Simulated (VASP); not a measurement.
# Mesh, vacuum, cutoff and functional for Ba(111), part 4 of 6

How far does the level below the vacuum of Ba(111) depend on the numerical settings, and how far on the functional?

VASP 6.6.1, plane waves and PAW; the level of theory is named at each step.

So far. Step 5 (Another mesh, mesh points along a 9, k-mesh 9×9×1): Against the base run its depth below the vacuum changes by +0.01 eV and the energy by +1.3 meV an atom. Step 9 (Another vacuum, vacuum width 24): Against the base run its depth below the vacuum changes by +0.00 eV and the energy by +0.0 meV an atom.

## Step 11: A lower cutoff, ENCUT 210

Level of this step: PBEsol; plane waves and PAW (Ba_sv) (VASP).

A lower cutoff is cheaper, and the test is whether a potential difference survives it better than the total energy.

INCAR reads:

```
SYSTEM = Ba
PREC = Normal
ENCUT = 210
EDIFF = 1E-06
NELM = 120
ISMEAR = 1
SIGMA = 0.1
LREAL = .FALSE.
ALGO = Normal
GGA = PS
NBANDS = 68
LORBIT = 11
LWAVE = .FALSE.
LCHARG = .FALSE.
KPAR = 4
IDIPOL = 3
LDIPOL = .TRUE.
DIPOL = 0.5 0.5 0.5
LVHAR = .TRUE.
LVACPOTAV = .TRUE.
```

POSCAR reads:

```
Ba
1.0
    7.0993520831      0.0000000000      0.0000000000
    3.5496760416      6.1482192544      0.0000000000
    0.0000000000      0.0000000000     32.4914917567
Ba
11
Direct
    0.6666666667      0.6666666667      0.2769955922
    0.0000000000      0.0000000000      0.3215964737
    0.3333333333      0.3333333333      0.3661973553
    0.6666666667      0.6666666667      0.4107982369
    0.0000000000      0.0000000000      0.4553991184
    0.3333333333      0.3333333333      0.5000000000
    0.6666666667      0.6666666667      0.5446008816
    0.0000000000      0.0000000000      0.5892017631
    0.3333333333      0.3333333333      0.6338026447
    0.6666666667      0.6666666667      0.6784035263
    0.0000000000      0.0000000000      0.7230044078
```

KPOINTS reads:

```
Automatic mesh
0
Gamma
6 6 1
0 0 0
```

The projector-augmented-wave data sets are Ba_sv (PBE family, release 64).

The run is started by

```sh
mpirun -np 4 vasp_std
```

The log of the run:

```text
[... set-up lines as in an earlier step ...]
 entering main loop
       N       E                     dE             d eps       ncg     rms          rms(c)
DAV:   1     0.725598182591E+03    0.72560E+03   -0.29165E+04  1224   0.606E+02
DAV:   2     0.685544650860E+02   -0.65704E+03   -0.64891E+03  1212   0.210E+02
DAV:   3    -0.195197360227E+02   -0.88074E+02   -0.87124E+02  1384   0.663E+01
DAV:   4    -0.240605124868E+02   -0.45408E+01   -0.44722E+01  1472   0.148E+01
[...]
DAV:  24    -0.211076372345E+02   -0.49298E-05   -0.30940E-07   792   0.677E-04    0.182E-04
DAV:  25    -0.211076400820E+02   -0.28475E-05   -0.11170E-07   728   0.481E-04    0.112E-04
DAV:  26    -0.211076409069E+02   -0.82487E-06   -0.53046E-08   712   0.282E-04
 [... a notice as in an earlier step ...]

   1 F= -.21107641E+02 E0= -.21112029E+02  d E =0.131632E-01
```

Elapsed: 83 s, on 4 MPI ranks of Intel Xeon Platinum 8375C at 2.90GHz (Ice Lake), shared host; peak memory 1.4 GiB; 5.5 min of CPU time.

OUTCAR, selected parts (step 11):

```text
  Total       -3.4776325     -3.4776325     -3.8135092     -0.0000000      0.0000000      0.0000000
  in kB       -3.9287695     -3.9287695     -4.3082180     -0.0000000      0.0000000      0.0000000
  external PRESSURE =      -4.0552524 kB  Pullay stress =       0.0000000 kB

 POSITION                                       TOTAL-FORCE (eV/Angst)
 -----------------------------------------------------------------------------------
      7.09935      4.09881      9.00000         0.000000     -0.000000      0.113688
      0.00000      0.00000     10.44915        -0.000000     -0.000000      0.321261
      3.54968      2.04941     11.89830         0.000000      0.000000     -0.138686
      7.09935      4.09881     13.34745         0.000000     -0.000000     -0.118810
      0.00000      0.00000     14.79660         0.000000      0.000000      0.012802
      3.54968      2.04941     16.24575         0.000000     -0.000000     -0.000000
      7.09935      4.09881     17.69490         0.000000     -0.000000     -0.012802
      0.00000      0.00000     19.14404        -0.000000      0.000000      0.118810
      3.54968      2.04941     20.59319        -0.000000     -0.000000      0.138686
      7.09935      4.09881     22.04234         0.000000      0.000000     -0.321261
      0.00000      0.00000     23.49149        -0.000000     -0.000000     -0.113688
 -----------------------------------------------------------------------------------
    total drift:                                0.000000      0.000000      0.000481

  FREE ENERGIE OF THE ION-ELECTRON SYSTEM (eV)
  ---------------------------------------------------
  free  energy   TOTEN  =       -21.1076409069 eV

  energy  without entropy=      -21.1208040599  energy(sigma->0) =      -21.11202862

[... 1 part as in an earlier step ...]

[... 2 further parts left out ...]
[key lines of the parts left out:]
E-fermi :  -0.3631
```

This step gave:

```
free energy (TOTEN)                        : -21.11 eV
energy at zero smearing                    : -21.11 eV
Fermi energy                               : -0.3631 eV
dipole moment                              : 0, 0, 1.40e-5 e·Å
vacuum levels                              : 1.991, 1.99 eV
work functions of the upper and lower face : 2.354, 2.353 eV
```

Against the base run its depth below the vacuum changes by +0.00 eV and the energy by -6.0 meV an atom.

## Step 12: A lower cutoff, ENCUT 280

Changes to INCAR since step 11:

```diff
@@ -2,3 +2,3 @@
 PREC = Normal
-ENCUT = 210
+ENCUT = 280
 EDIFF = 1E-06
```

POSCAR is that of step 11.

KPOINTS is that of step 11.

The run is started by

```sh
mpirun -np 4 vasp_std
```

The log of the run:

```text
[... set-up lines as in an earlier step ...]
 entering main loop
       N       E                     dE             d eps       ncg     rms          rms(c)
DAV:   1     0.903946059462E+03    0.90395E+03   -0.30942E+04  1112   0.750E+02
DAV:   2     0.977836924337E+02   -0.80616E+03   -0.79553E+03  1252   0.230E+02
DAV:   3    -0.180970783366E+02   -0.11588E+03   -0.11462E+03  1352   0.833E+01
DAV:   4    -0.239453797785E+02   -0.58483E+01   -0.57516E+01  1400   0.181E+01
[...]
DAV:  24    -0.210434600180E+02   -0.38033E-05   -0.16058E-07   736   0.566E-04    0.172E-04
DAV:  25    -0.210434623574E+02   -0.23394E-05   -0.14946E-07   744   0.501E-04    0.126E-04
DAV:  26    -0.210434632852E+02   -0.92777E-06   -0.77917E-08   712   0.335E-04
 [... a notice as in an earlier step ...]

   1 F= -.21043463E+02 E0= -.21047844E+02  d E =0.131410E-01
```

The job ended after 2.1 min (4 MPI ranks; peak memory 1.8 GiB; 8.5 min of CPU time).

Parts of OUTCAR (step 12):

```text
  Total       -3.2787169     -3.2787169     -3.6204524     -0.0000000      0.0000000     -0.0000000
  in kB       -3.7040496     -3.7040496     -4.0901168     -0.0000000      0.0000000     -0.0000000
  external PRESSURE =      -3.8327387 kB  Pullay stress =       0.0000000 kB

 POSITION                                       TOTAL-FORCE (eV/Angst)
 -----------------------------------------------------------------------------------
      7.09935      4.09881      9.00000        -0.000000     -0.000000      0.114454
      0.00000      0.00000     10.44915         0.000000      0.000000      0.321514
      3.54968      2.04941     11.89830         0.000000      0.000000     -0.139238
      7.09935      4.09881     13.34745        -0.000000      0.000000     -0.119493
      0.00000      0.00000     14.79660        -0.000000      0.000000      0.013437
      3.54968      2.04941     16.24575        -0.000000      0.000000      0.000000
      7.09935      4.09881     17.69490         0.000000     -0.000000     -0.013437
      0.00000      0.00000     19.14404        -0.000000     -0.000000      0.119493
      3.54968      2.04941     20.59319        -0.000000     -0.000000      0.139238
      7.09935      4.09881     22.04234        -0.000000     -0.000000     -0.321514
      0.00000      0.00000     23.49149         0.000000      0.000000     -0.114454
 -----------------------------------------------------------------------------------
    total drift:                               -0.000000     -0.000000     -0.000000

  FREE ENERGIE OF THE ION-ELECTRON SYSTEM (eV)
  ---------------------------------------------------
  free  energy   TOTEN  =       -21.0434632852 eV

  energy  without entropy=      -21.0566042385  energy(sigma->0) =      -21.04784360

[... 1 part as in an earlier step ...]

[... 2 further parts left out ...]
[key lines of the parts left out:]
E-fermi :  -0.3628
```

Numbers from this step:

```
free energy (TOTEN)                        : -21.04 eV
energy at zero smearing                    : -21.05 eV
Fermi energy                               : -0.3628 eV
dipole moment                              : 0, 0, 0 e·Å
vacuum levels                              : 1.991, 1.991 eV
work functions of the upper and lower face : 2.354, 2.354 eV
```

Against the base run its depth below the vacuum changes by -0.00 eV and the energy by -0.2 meV an atom.

## Step 13: Another smearing width, SIGMA 0.02

The width trades sharpness at the Fermi level against the mesh needed.

Changes to INCAR since step 12:

```diff
@@ -2,3 +2,3 @@
 PREC = Normal
-ENCUT = 280
+ENCUT = 350
 EDIFF = 1E-06
@@ -6,3 +6,3 @@
 ISMEAR = 1
-SIGMA = 0.1
+SIGMA = 0.02
 LREAL = .FALSE.
```

POSCAR is that of step 12.

KPOINTS is that of step 12.

The run is started by

```sh
mpirun -np 4 vasp_std
```

The log of the run:

```text
[... set-up lines as in an earlier step ...]
 entering main loop
       N       E                     dE             d eps       ncg     rms          rms(c)
DAV:   1     0.983239961338E+03    0.98324E+03   -0.33751E+04  1088   0.887E+02
DAV:   2     0.105812148705E+03   -0.87743E+03   -0.86555E+03  1340   0.239E+02
DAV:   3    -0.168612403240E+02   -0.12267E+03   -0.12151E+03  1308   0.948E+01
DAV:   4    -0.238943422646E+02   -0.70331E+01   -0.69367E+01  1440   0.204E+01
[...]
DAV:  25    -0.210460884736E+02   -0.16503E-05   -0.75344E-08   720   0.334E-04    0.102E-04
DAV:  26    -0.210460895430E+02   -0.10694E-05   -0.97325E-08   728   0.273E-04    0.461E-05
DAV:  27    -0.210460896647E+02   -0.12168E-06   -0.26359E-08   704   0.174E-04
 [... a notice as in an earlier step ...]

   1 F= -.21046090E+02 E0= -.21045834E+02  d E =-.767954E-03
```

It took 2.9 min on 4 MPI ranks; peak memory 2.1 GiB.

Parts of OUTCAR (step 13):

```text
  Total       -3.2335402     -3.2335402     -3.5211818     -0.0000000     -0.0000000      0.0000000
  in kB       -3.6530123     -3.6530123     -3.9779683     -0.0000000     -0.0000000      0.0000000
  external PRESSURE =      -3.7613310 kB  Pullay stress =       0.0000000 kB

 POSITION                                       TOTAL-FORCE (eV/Angst)
 -----------------------------------------------------------------------------------
      7.09935      4.09881      9.00000         0.000000     -0.000000      0.116289
      0.00000      0.00000     10.44915        -0.000000     -0.000000      0.315301
      3.54968      2.04941     11.89830         0.000000     -0.000000     -0.140170
      7.09935      4.09881     13.34745        -0.000000     -0.000000     -0.113068
      0.00000      0.00000     14.79660        -0.000000     -0.000000      0.013114
      3.54968      2.04941     16.24575         0.000000     -0.000000     -0.000000
      7.09935      4.09881     17.69490         0.000000      0.000000     -0.013114
      0.00000      0.00000     19.14404         0.000000      0.000000      0.113068
      3.54968      2.04941     20.59319        -0.000000     -0.000000      0.140170
      7.09935      4.09881     22.04234         0.000000      0.000000     -0.315301
      0.00000      0.00000     23.49149        -0.000000     -0.000000     -0.116289
 -----------------------------------------------------------------------------------
    total drift:                               -0.000000     -0.000000      0.000352

  FREE ENERGIE OF THE ION-ELECTRON SYSTEM (eV)
  ---------------------------------------------------
  free  energy   TOTEN  =       -21.0460896647 eV

  energy  without entropy=      -21.0453217109  energy(sigma->0) =      -21.04583368

[... 2 parts as in an earlier step ...]

[... 1 further part left out ...]
[key lines of the parts left out:]
E-fermi :  -0.3407
```

Numbers from this step:

```yaml
electronic_cycles: 27
free_energy_toten: -21.05 eV
fermi_energy: -0.3407 eV
dipole_moment: 0, 0, 1.00e-5 e·Å
vacuum_levels: 1.992, 1.992 eV
work_functions_of_the_upper_and_lower_face: 2.333, 2.333 eV
highest_filled_level_below_the_vacuum: 2.333 eV
```

Against the base run its depth below the vacuum changes by -0.02 eV and the energy by -0.0 meV an atom.

## Step 14: Another smearing width, SIGMA 0.4

Changes to INCAR since step 13:

```diff
@@ -6,3 +6,3 @@
 ISMEAR = 1
-SIGMA = 0.02
+SIGMA = 0.4
 LREAL = .FALSE.
```

POSCAR is that of step 13.

KPOINTS is that of step 13.

The run is started by

```sh
mpirun -np 4 vasp_std
```

The log of the run:

```text
[... set-up lines as in an earlier step ...]
 entering main loop
       N       E                     dE             d eps       ncg     rms          rms(c)
DAV:   1     0.983225860270E+03    0.98323E+03   -0.33751E+04  1088   0.887E+02
DAV:   2     0.105796921757E+03   -0.87743E+03   -0.86549E+03  1340   0.239E+02
DAV:   3    -0.167713633368E+02   -0.12257E+03   -0.12147E+03  1308   0.948E+01
DAV:   4    -0.237705564544E+02   -0.69992E+01   -0.68961E+01  1440   0.204E+01
[...]
DAV:  47    -0.209794877075E+02    0.10526E-05    0.10517E-05   560  -0.308E-05    0.685E-04
DAV:  48    -0.209794866937E+02    0.10138E-05    0.10130E-05   560  -0.291E-05    0.700E-04
DAV:  49    -0.209794857226E+02    0.97111E-06    0.97037E-06   560  -0.174E-05
 [... a notice as in an earlier step ...]

 -----------------------------------------------------------------------------
|                                                                             |
|               ----> ADVICE to this user running VASP <----                  |
|                                                                             |
|     Your highest band is occupied at some k-points! Unless you are          |
|     performing a calculation for an insulator or semiconductor, without     |
|     unoccupied bands, you have included TOO FEW BANDS!! Please increase     |
|     the parameter NBANDS in file INCAR to ensure that the highest band      |
|     is unoccupied at all k-points. It is always recommended to include      |
|     a few unoccupied bands to accelerate the convergence of                 |
|     molecular-dynamics runs (even for insulators or semiconductors),        |
|     since the presence of unoccupied bands improves wavefunction            |
|     prediction and helps to suppress 'band-crossings'.                      |
|                                                                             |
 -----------------------------------------------------------------------------

   1 F= -.20979486E+02 E0= -.21033336E+02  d E =0.161552E+00
```

It took 4.1 min on 4 MPI ranks; peak memory 2.2 GiB; 16 min of CPU time.

Parts of OUTCAR (step 14):

```text
  Total       -3.5388209     -3.5388209     -3.1737462     -0.0000000      0.0000000     -0.0000000
  in kB       -3.9978956     -3.9978956     -3.5854615     -0.0000000      0.0000000     -0.0000000
  external PRESSURE =      -3.8604176 kB  Pullay stress =       0.0000000 kB

 POSITION                                       TOTAL-FORCE (eV/Angst)
 -----------------------------------------------------------------------------------
      7.09935      4.09881      9.00000        -0.000000     -0.000000      0.135365
      0.00000      0.00000     10.44915         0.000000      0.000000      0.265796
      3.54968      2.04941     11.89830        -0.000000     -0.000000     -0.160037
      7.09935      4.09881     13.34745         0.000000      0.000000     -0.083655
      0.00000      0.00000     14.79660        -0.000000      0.000000     -0.003772
      3.54968      2.04941     16.24575        -0.000000      0.000000      0.000000
      7.09935      4.09881     17.69490         0.000000     -0.000000      0.003772
      0.00000      0.00000     19.14404        -0.000000     -0.000000      0.083655
      3.54968      2.04941     20.59319         0.000000      0.000000      0.160037
      7.09935      4.09881     22.04234        -0.000000     -0.000000     -0.265796
      0.00000      0.00000     23.49149        -0.000000      0.000000     -0.135365
 -----------------------------------------------------------------------------------
    total drift:                               -0.000000     -0.000000      0.000352

  FREE ENERGIE OF THE ION-ELECTRON SYSTEM (eV)
  ---------------------------------------------------
  free  energy   TOTEN  =       -20.9794857226 eV

  energy  without entropy=      -21.1410379380  energy(sigma->0) =      -21.03333646

[... 2 parts as in an earlier step ...]

[... 1 further part left out ...]
[key lines of the parts left out:]
E-fermi :  -0.3884
```

Numbers from this step:

| Item | Value |
| --- | --- |
| electronic cycles | 49 |
| free energy (TOTEN) | -20.98 eV |
| energy at zero smearing | -21.03 eV |
| Fermi energy | -0.3884 eV |
| vacuum levels | 2.006, 2.006 eV |
| work functions of the upper and lower face | 2.394, 2.394 eV |
| highest filled level below the vacuum | 2.394 eV |

Against the base run its depth below the vacuum changes by +0.04 eV and the energy by +1.1 meV an atom.

The program warns that the highest band is occupied in this run, so too few bands may distort its numbers.

## Step 15: Cost and result by level

Times are for 4 MPI ranks of Intel Xeon Platinum 8375C at 2.90GHz (Ice Lake), shared host. Results by setting:

```
no.                       run  electronic cycles  cutoff used less the lowest (eV)  free energy (TOTEN) (eV)  highest filled level below the vacuum (eV)     time  memory (GiB)
  1                  base run                 27                               140                    -21.04                                       2.354  2.6 min           2.1
  2    series over the cutoff                 26                                 0                    -21.11                                       2.354     83 s           1.4
  3    series over the cutoff                 26                                70                    -21.04                                       2.354  2.1 min           1.8
  4  series over the smearing                 27                               140                    -21.05                                       2.333  2.9 min           2.1
  5  series over the smearing                 49                               140                    -20.98                                       2.394  4.1 min           2.2
```

## Rerun: too few bands

The log of the single point in step 14 has this warning:

```text
|               ----> ADVICE to this user running VASP <----                  |
|     Your highest band is occupied at some k-points! Unless you are          |
|     performing a calculation for an insulator or semiconductor, without     |
|     unoccupied bands, you have included TOO FEW BANDS!! Please increase     |
|     the parameter NBANDS in file INCAR to ensure that the highest band      |
|     is unoccupied at all k-points. It is always recommended to include      |
|     a few unoccupied bands to accelerate the convergence of                 |
|     molecular-dynamics runs (even for insulators or semiconductors),        |
|     since the presence of unoccupied bands improves wavefunction            |
|     prediction and helps to suppress 'band-crossings'.                      |
```

With 68 bands, the top one holds electrons at some k points. With no empty band above it, the run can't tell whether further states should hold some too. If they should, the Fermi level and all that follows from it are off.

The log of the same run has this warning:

```text
|     Did not find any points to average over, which means that no vacuum     |
|     field-free region was found. Please increase the size of  your cell     |
|     in the dimension of the dipole correction to obtain accurate            |
|     workfunction values.                                                    |
```

Levels are measured from the potential in the vacuum, so it has to be flat there. Widening the vacuum shows whether it was wide enough.

The rerun has more bands and has 16 Å more vacuum, with the slab unchanged. Changes to INCAR:

```diff
-NBANDS = 68
+NBANDS = 104
```

Started by `mpirun -np 4 vasp_std`, it ends with:

```text
DAV:  25    -0.209766352821E+02   -0.23705E-05   -0.25873E-08  1392   0.191E-04    0.614E-05
DAV:  26    -0.209766364888E+02   -0.12066E-05   -0.19093E-08  1248   0.148E-04    0.366E-05
DAV:  27    -0.209766368395E+02   -0.35069E-06    0.24784E-10  1312   0.991E-05
   1 F= -.20976637E+02 E0= -.21040199E+02  d E =0.190687E+00
```

Before and after:

| run | bands | cell height (Å) | work function, upper face (eV) | wall time |
| --- | --- | --- | --- | --- |
| first run | 68 | 32.5 | 2.394 | 4.1 min |
| the same again | 68 | 32.5 | 2.394 | 4 min |
| test | 88 | 40.5 | 2.391 | 4.1 min |
| rerun | 104 | 48.5 | 2.392 | 5.8 min |

The last step of the series changes these results by at most 0.001 eV, which is about how well the rerun is converged in these settings. The warning on the bands is gone from the rerun's log. The warning on the vacuum is gone from the rerun's log. The first run was on 4 MPI ranks of Intel Xeon Platinum 8375C at 2.90GHz (Ice Lake), shared host. The new runs used another build of VASP 6.6.1, on 4 MPI ranks of AMD EPYC (Zen 4) in a virtual machine, shared host.

The work function at the upper face goes from 2.394 to 2.392 eV (-0.1 %). The other numbers above are still those of the first settings.

(Part 4 of 6 ends here.)

[Lines on the potential files, build, host, timing and source positions are cut from VASP's logs without a mark.]

[Logs are printed without paths, hosts, clocks, repeated set-up lines and the standing remarks that a program may print on its own settings, such as how far it seeks lower states.]

[Hosts, paths, dates, database ids (printed as entryN), source tags and the programs' standing remarks are cut or masked in the printed files.]

[Runs that stopped without an error message from VASP are left out.]

[In band tables of VASP the shares of atoms and orbitals are scaled to a sum of 1 inside the atoms' spheres.]
